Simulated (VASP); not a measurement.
The system is MgO.

```
Mg O
1.0
     2.10039    2.10039    0.00000
    -2.10039    2.10039    0.00000
     0.00000    2.10039    2.06760
Mg O
1 1
Direct
  0.00000 0.00000 0.00000
  0.50000 0.50000 0.00000
```

This cell differs from its parent crystal: in-plane strain +0.01, then relaxed in part.

Base run:

* Program: VASP 6.6.1
* Functional: LDA
* Potentials or basis: VASP PAW LDA potentials, release 64 (Mg, O)
* Cutoff: 520 eV
* k mesh: 10 × 10 × 10
* Occupations: gaussian, width 0.01 eV
* Spin: no spin polarisation

Its results: band gap on the k mesh 4.88 eV, direct; pressure -4.0 GPa.

Task: The run is repeated on the same cell with these changes: potentials or basis from VASP PAW LDA potentials, release 64 (Mg, O) to VASP PAW LDA potentials, release 64 (Mg_sv, O); cutoff from 520 eV to 600 eV; further incar settings from ALGO = Normal; EDIFF = 1e-06; NBANDS = 11 to ALGO = Normal; EDIFF = 1e-06; NBANDS = 15; valence electrons from 8 to 16. What comes out?

Result: Band gap on the k mesh 4.90 eV, direct; pressure -1.9 GPa.

Caveats: the cutoff is under 1.25 times the usual one of these potentials, so pressure, stress and relaxed cells hold a basis-set (Pulay) error (some runs).


Checking the settings:

There is a fault in the input of one of the VASP runs behind these results (MgO, LDA, 10×10×10 mesh, Mg_sv). ENCUT = 600 eV leaves little margin over the default cutoff (ENMAX) of the Mg_sv potential. An incomplete basis shows most in the stress, where it acts as a false pressure (Pulay stress), and so also in a relaxed cell. The usual choice for stresses is about 1.3 times the largest ENMAX.

So the calculation was run again with this line in the INCAR, and nothing else changed:

```
ENCUT = 650
```

|  | first run | second run |
| --- | --- | --- |
| pressure (GPa) | -1.93 | -2.32 |
| gap on the k mesh (eV) | 4.90 | 4.90 |

With the change the pressure falls by 0.39 GPa. As far as this setting goes, the second run's values are the better ones. The other settings and the input cell are as before, and weren't tested.

Both runs used VASP 6.6.1, the later one in a build with local bug fixes that don't change this comparison. The second took 18 s on one core of an Intel Xeon 6975P-C, on a shared host.

Launch command of the runs: `mpirun -np 1 vasp_std > vasp.out`
